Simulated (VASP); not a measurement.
# MgAl6N8 (a cell with a defect) in VASP: a series of runs, part 3 of 3

VASP 6.6.1.

### Step 5. Single point, PBE

INCAR

```
PREC     = Accurate       # precision mode
ENCUT    = 520            # plane-wave cutoff, eV
EDIFF    = 1E-6           # SCF threshold, eV
ISMEAR   = -1             # smearing method
SIGMA    = 0.05           # smearing width, eV
LREAL    = Auto         
LASPH    = True           # aspherical terms in the spheres
NELM     = 120            # most SCF steps
ALGO     = Normal         # electronic algorithm
ISIF     = 2              # what is computed and relaxed
LWAVE    = False          # write WAVECAR
LCHARG   = False          # write CHGCAR
GGA      = PE             # functional
NBANDS   = 47             # bands
GGA_COMPAT= False
```

KPOINTS

```
regular mesh
0
Gamma
  2 2 2
```

POSCAR

```
MgAl6N8
1.0
   -3.1100000000     -5.3866780000      0.0000000000
    4.6650000000     -2.6933390000      0.0000000000
    0.0000000000      0.0000000000      4.9800000000
Al N Mg
6 8 1
Direct
    0.4878885327      0.6803932126     -0.0032130522
    0.2436010298      0.1253899684      0.0388698795
    0.2484771886      0.8343384901      0.4992803213
    0.0035505061      0.6739807232      0.0008670683
    0.0113941015      0.3391729166      0.4981919679
    0.7541404427      0.8226989875      0.4967542169
    0.4975951397      0.6975168027      0.3602550201
    0.3554426455      0.3892680874      0.8635522088
    0.2420620478      0.1565884177      0.3870851406
    0.2426455937      0.8440063872      0.8691744980
    0.0061303959      0.6636014001      0.3686975904
    0.1274979806      0.3849821478      0.8558520080
    0.7736430111      0.1570820503      0.4776921687
    0.7473635547      0.7208072144      0.8480164659
    0.5085681546      0.3435067440      0.4949244980
```

Command:

```console
cat potpaw_PBE.64/Al/POTCAR potpaw_PBE.64/N/POTCAR potpaw_PBE.64/Mg_sv/POTCAR > POTCAR
mpirun -np 1 vasp_std > vasp.out
```

Run time: 50 s. Hardware: 1 thread of Intel Xeon 6975P-C (Granite Rapids), shared host; peak memory 0.27 GiB.

The run converged. Its results:

- Free energy: -101.5136 eV
- Largest force: 0.117 eV/Å
- Band gap on the k mesh: zero (band 34 reaches 5.00 eV, above the bottom of band 35 at 4.73 eV)

Forces in eV/Å, atoms in the order of the input:
```
Al  -0.003  0.016 -0.007
Al   0.015  0.006  0.001
Al  -0.004 -0.001  0.000
Al  -0.021 -0.002  0.008
Al   0.006 -0.021  0.015
Al   0.006  0.003  0.003
N    0.027 -0.018 -0.008
N   -0.037 -0.110  0.016
N   -0.004  0.028 -0.003
N   -0.019 -0.002 -0.008
N    0.004 -0.003 -0.002
N    0.059  0.097 -0.013
N   -0.040  0.000 -0.001
N    0.007  0.011 -0.003
Mg   0.004 -0.005  0.002
```

Levels at points of the mesh, in eV from the Fermi level:
```csv
k point,band 32,band 33,band 34,band 35,band 36,band 37
"(0.00, 0.00, 0.00)",-0.47,-0.29,-0.25,-0.17,4.03,5.73
"(0.50, 0.00, 0.00)",-0.73,-0.45,-0.18,0.14,4.40,5.17
"(0.00, 0.50, 0.00)",-0.52,-0.23,-0.14,0.09,4.76,5.63
"(0.50, 0.50, 0.00)",-0.65,-0.55,-0.08,0.27,5.15,5.74
"(0.00, 0.00, 0.50)",-0.62,-0.35,-0.23,0.13,5.21,5.68
"(0.50, 0.00, 0.50)",-0.97,-0.46,-0.19,0.25,5.19,5.52
"(0.00, 0.50, 0.50)",-0.64,-0.35,-0.10,0.20,5.02,5.22
"(0.50, 0.50, 0.50)",-0.69,-0.60,0.09,0.49,5.37,5.53
```

Caveat: the k points lie up to 0.63 Å⁻¹ apart.

### Step 6. Single point, PBE

INCAR

```
SYSTEM = MgAl6N8
PREC     = Accurate       ! precision mode
ENCUT    = 520            ! plane-wave cutoff, eV
EDIFF    = 1E-6           ! SCF threshold, eV
ISMEAR   = -1             ! smearing method
SIGMA    = 0.05           ! smearing width, eV
LREAL    = Auto         
LASPH    = .True.         ! aspherical terms in the spheres
NELM     = 120            ! most SCF steps
ALGO     = Normal         ! electronic algorithm
ISIF     = 2              ! what is computed and relaxed
LWAVE    = .False.        ! write WAVECAR
LCHARG   = .False.        ! write CHGCAR
GGA      = PE             ! functional
NBANDS   = 47             ! bands
GGA_COMPAT= .False.
```

KPOINTS

```
regular mesh
0
Gamma
  2 2 2
  0 0 0
```

POSCAR

```
MgAl6N8
1.0
   -3.1100000000     -5.3866780000      0.0000000000
    4.6650000000     -2.6933390000      0.0000000000
    0.0000000000      0.0000000000      4.9800000000
Al N Mg
6 8 1
Direct
    0.4938878977      0.6756219425     -0.0021524096
    0.2370604909      0.1587852361     -0.0006154618
    0.2443804173      0.8243616501      0.5018793173
   -0.0000915209      0.6638800365      0.0001451807
    0.0042904439      0.3729020966      0.5398124498
    0.7601107763      0.8181647405      0.4978951807
    0.5006282409      0.7781322249      0.3489220884
    0.4746691943      0.3412652078      0.9791381526
    0.1206825455      0.1134235191      0.3568323293
    0.2420096450      0.8345674160      0.8694718876
    0.0051808183      0.6543872122      0.3701339357
    0.0065572963      0.3416450571      0.8880150602
    0.8927087172      0.1090778372      0.3644126506
    0.7506364804      0.8006292506      0.8614224900
    0.7398555999      0.1548672917     -0.0039871486
```

Potentials or basis: VASP PAW PBE potentials, release 64 (Al, N, Mg_sv).

Command:

```console
cat potpaw_PBE.64/Al/POTCAR potpaw_PBE.64/N/POTCAR potpaw_PBE.64/Mg_sv/POTCAR > POTCAR
mpirun -np 1 vasp_std > vasp.out
```

Wall time 2.3 min (1 thread of Intel Xeon Platinum 8488C (Sapphire Rapids), shared host); peak memory 0.28 GiB.

Results (log left out):

- Free energy: -101.5136 eV
- Largest force: 0.120 eV/Å
- Band gap on the k mesh: zero (band 34 reaches 5.00 eV, above the bottom of band 35 at 4.73 eV)

Forces in eV/Å, atoms in the order of the input:
```
Al  -0.010 -0.025  0.006
Al   0.014  0.014  0.010
Al   0.015  0.001 -0.009
Al   0.008  0.024  0.017
Al  -0.008 -0.018  0.002
Al   0.001 -0.009 -0.009
N   -0.009 -0.008 -0.001
N    0.027  0.007 -0.002
N   -0.059 -0.092 -0.015
N   -0.005 -0.009  0.017
N    0.003 -0.010 -0.006
N    0.005 -0.016 -0.003
N    0.039  0.112  0.019
N   -0.018  0.023 -0.022
Mg  -0.003  0.006 -0.005
```

Levels at points of the mesh, in eV from the Fermi level:
| k point | band 32 | band 33 | band 34 | band 35 | band 36 | band 37 |
| --- | --- | --- | --- | --- | --- | --- |
| (0.00, 0.00, 0.00) | -0.47 | -0.29 | -0.25 | -0.17 | 4.03 | 5.73 |
| (0.50, 0.00, 0.00) | -0.73 | -0.45 | -0.18 | 0.14 | 4.40 | 5.17 |
| (0.00, 0.50, 0.00) | -0.52 | -0.23 | -0.14 | 0.09 | 4.75 | 5.64 |
| (0.50, 0.50, 0.00) | -0.65 | -0.55 | -0.08 | 0.27 | 5.15 | 5.74 |
| (0.00, 0.00, 0.50) | -0.62 | -0.35 | -0.23 | 0.13 | 5.20 | 5.68 |
| (0.50, 0.00, 0.50) | -0.97 | -0.46 | -0.19 | 0.25 | 5.19 | 5.52 |
| (0.00, 0.50, 0.50) | -0.64 | -0.35 | -0.10 | 0.20 | 5.02 | 5.22 |
| (0.50, 0.50, 0.50) | -0.69 | -0.60 | 0.09 | 0.49 | 5.36 | 5.53 |

Caveat: the k points lie up to 0.63 Å⁻¹ apart.

### Step 7. Single point, PBE

INCAR

```
PREC = Accurate
ENCUT = 520
EDIFF = 1E-6
ISMEAR = -1
SIGMA = 0.05
LREAL = Auto
LASPH = T
NELM = 120
ALGO = Normal
ISIF = 2
LWAVE = F
LCHARG = T
GGA = PE
LELF = T
LVHAR = T
NBANDS = 47
GGA_COMPAT = F
```

KPOINTS

```
Automatic mesh
0
Gamma
  2 2 2
```

POSCAR

```
MgAl6N8
1.0
   -3.1100000000     -5.3866780000      0.0000000000
    4.6650000000     -2.6933390000      0.0000000000
    0.0000000000      0.0000000000      4.9800000000
Al N Mg
6 8 1
Direct
    0.4938878044      0.6756219638     -0.0021524116
    0.2370604347      0.1587852369     -0.0006154151
    0.2443804180      0.8243616158      0.5018793952
   -0.0000915778      0.6638799763      0.0001452094
    0.0042903882      0.3729020183      0.5398125236
    0.7601107869      0.8181648474      0.4978951322
    0.5006282639      0.7781322975      0.3489221391
    0.4746691624      0.3412650977      0.9791382408
    0.1206825353      0.1134234670      0.3568322658
    0.2420096026      0.8345673451      0.8694719667
    0.0051808798      0.6543872743      0.3701339739
    0.0065573606      0.3416450901      0.8880151294
    0.8927086618      0.1090777768      0.3644127052
    0.7506364211      0.8006292699      0.8614225819
    0.7398556581      0.1548673231     -0.0039872363
```

Potentials or basis: VASP PAW PBE potentials, release 64 (Al, N, Mg_sv).

Command:

```console
cat potpaw_PBE.64/Al/POTCAR potpaw_PBE.64/N/POTCAR potpaw_PBE.64/Mg_sv/POTCAR > POTCAR
mpirun -np 1 vasp_std > vasp.out
```

OUTCAR:

```text
PREC = Accurate
   ENCUT = 520
   EDIFF = 1E-6
   ISMEAR = -1
   LREAL = Auto
   LASPH = T
   NELM = 120
   ISIF = 2
   GGA = PE

 ion  position               nearest neighbor table
   1  0.494  0.676  0.998-   8 1.81   7 1.83  14 1.86  10 1.90   3 3.03   2 3.05   3 3.06   4 3.07
                             6 3.09   6 3.09   4 3.15   2 3.21
   2  0.237  0.159  0.999-   8 1.78  12 1.83  10 1.86   9 1.94   5 2.94   4 3.05   1 3.05   3 3.06
[... 625 lines left out ...]
  energy-cutoff  :      520.00
  volume of cell :      166.86
      direct lattice vectors                 reciprocal lattice vectors
    -3.110000000 -5.386678000  0.000000000    -0.080385852 -0.139232380  0.000000000
     4.665000000 -2.693339000  0.000000000     0.160771704 -0.092821587  0.000000000
     0.000000000  0.000000000  4.980000000     0.000000000  0.000000000  0.200803213

 POSITION                                       TOTAL-FORCE (eV/Angst)
 -----------------------------------------------------------------------------------
      1.61579     -4.48009      4.96928        -0.010083     -0.025134      0.006369
      0.00348     -1.70463      4.97694         0.014487      0.014134      0.010340
      3.08562     -3.53668      2.49936         0.014583      0.000910     -0.009306
     -0.01272     -7.17424      0.00072         0.007712      0.023733      0.017084
      1.72624     -1.02746      2.68827        -0.007523     -0.018045      0.001592
      1.45279     -6.29807      2.47952         0.001094     -0.008811     -0.009042
      2.07303     -4.79250      1.73763        -0.008822     -0.007924     -0.001105
      0.11578     -3.47603      4.87611         0.027297      0.006824     -0.002190
      0.15380     -0.95557      1.77702        -0.059446     -0.091510     -0.014953
      3.14061     -3.55140      4.32997        -0.004571     -0.009148      0.017175
      3.03660     -1.79039      1.84327         0.002614     -0.009876     -0.005961
      1.57338     -0.95549      4.42232         0.004830     -0.015670     -0.002561
     -2.26748     -5.10252      1.81478         0.038548      0.111907      0.018791
      1.40046     -6.19980      4.28988        -0.018009      0.022942     -0.021654
     -1.57850     -4.40247      4.96014        -0.002711      0.005669     -0.004579
 -----------------------------------------------------------------------------------
    total drift:                               -0.002897      0.000503     -0.000300

  FREE ENERGIE OF THE ION-ELECTRON SYSTEM (eV)
  ---------------------------------------------------
  free  energy   TOTEN  =      -101.5135720227 eV

  energy  without entropy=     -101.4766433506  energy(sigma->0) =     -101.49510769
```

Wall time 2.8 min (1 thread of Intel Xeon Platinum 8375C at 2.90GHz (Ice Lake), shared host); peak memory 0.27 GiB.

Results:

```
Free energy            : -101.5136 eV
Largest force          : 0.120 eV/Å
Band gap on the k mesh : zero (band 34 reaches 5.00 eV, above the bottom of band 35 at 4.73 eV)
```

Forces on the atoms (eV/Å):
```
Al  -0.010 -0.025  0.006
Al   0.014  0.014  0.010
Al   0.015  0.001 -0.009
Al   0.008  0.024  0.017
Al  -0.008 -0.018  0.002
Al   0.001 -0.009 -0.009
N   -0.009 -0.008 -0.001
N    0.027  0.007 -0.002
N   -0.059 -0.092 -0.015
N   -0.005 -0.009  0.017
N    0.003 -0.010 -0.006
N    0.005 -0.016 -0.003
N    0.039  0.112  0.019
N   -0.018  0.023 -0.022
Mg  -0.003  0.006 -0.005
```

Levels at points of the mesh, in eV from the Fermi level:
```
           k point  band 30  band 31  band 32  band 33  band 34  band 35  band 36  band 37  band 38  band 39
(0.00, 0.00, 0.00)    -0.82    -0.56    -0.47    -0.29    -0.25    -0.17     4.03     5.73     6.08     6.29
(0.50, 0.00, 0.00)    -1.16    -0.96    -0.73    -0.45    -0.18     0.14     4.40     5.17     5.97     6.98
(0.00, 0.50, 0.00)    -1.01    -0.80    -0.52    -0.23    -0.14     0.09     4.75     5.64     6.22     6.34
(0.50, 0.50, 0.00)    -1.23    -0.96    -0.65    -0.55    -0.08     0.27     5.15     5.74     6.08     6.94
(0.00, 0.00, 0.50)    -1.03    -0.97    -0.62    -0.35    -0.23     0.13     5.20     5.68     5.86     6.31
(0.50, 0.00, 0.50)    -1.14    -0.99    -0.97    -0.46    -0.19     0.25     5.19     5.52     6.45     6.64
(0.00, 0.50, 0.50)    -1.17    -1.04    -0.64    -0.35    -0.10     0.20     5.02     5.22     5.84     6.10
(0.50, 0.50, 0.50)    -1.38    -1.22    -0.69    -0.60     0.09     0.49     5.36     5.53     5.75     6.54
```

Caveat: the k points lie up to 0.63 Å⁻¹ apart.

Checking the settings:

A setting needs another look in the VASP runs behind these results. With these potentials the plane-wave cutoff is too low for an accurate stress. An incomplete basis shows most in the stress, where it acts as a false pressure (Pulay stress), and so also in a relaxed cell. The usual choice for stresses is about 1.3 times the largest ENMAX.

The runs in the next table were repeated with the change shown and all else as before.

| run | change | quantity | first run | second run |
| --- | --- | --- | --- | --- |
| step 5: MgAl6N8, PBE, 2×2×2 mesh, Mg_sv | ENCUT 520 → 650 | largest force on an atom, counting any that are held fixed (eV/Å) | 0.117 | 0.116 |
| step 7: MgAl6N8, PBE, 2×2×2 mesh, Mg_sv, LELF .TRUE., LVHAR .TRUE. | ENCUT 520 → 650 | largest force on an atom, counting any that are held fixed (eV/Å) | 0.120 | 0.120 |

The values in the table hardly move, which could only be known by checking.

All runs used VASP 6.6.1, the later ones in a build with local bug fixes that don't change this comparison. The second runs took 83 s to 140 s each on one core of an Intel Xeon, on a shared host.
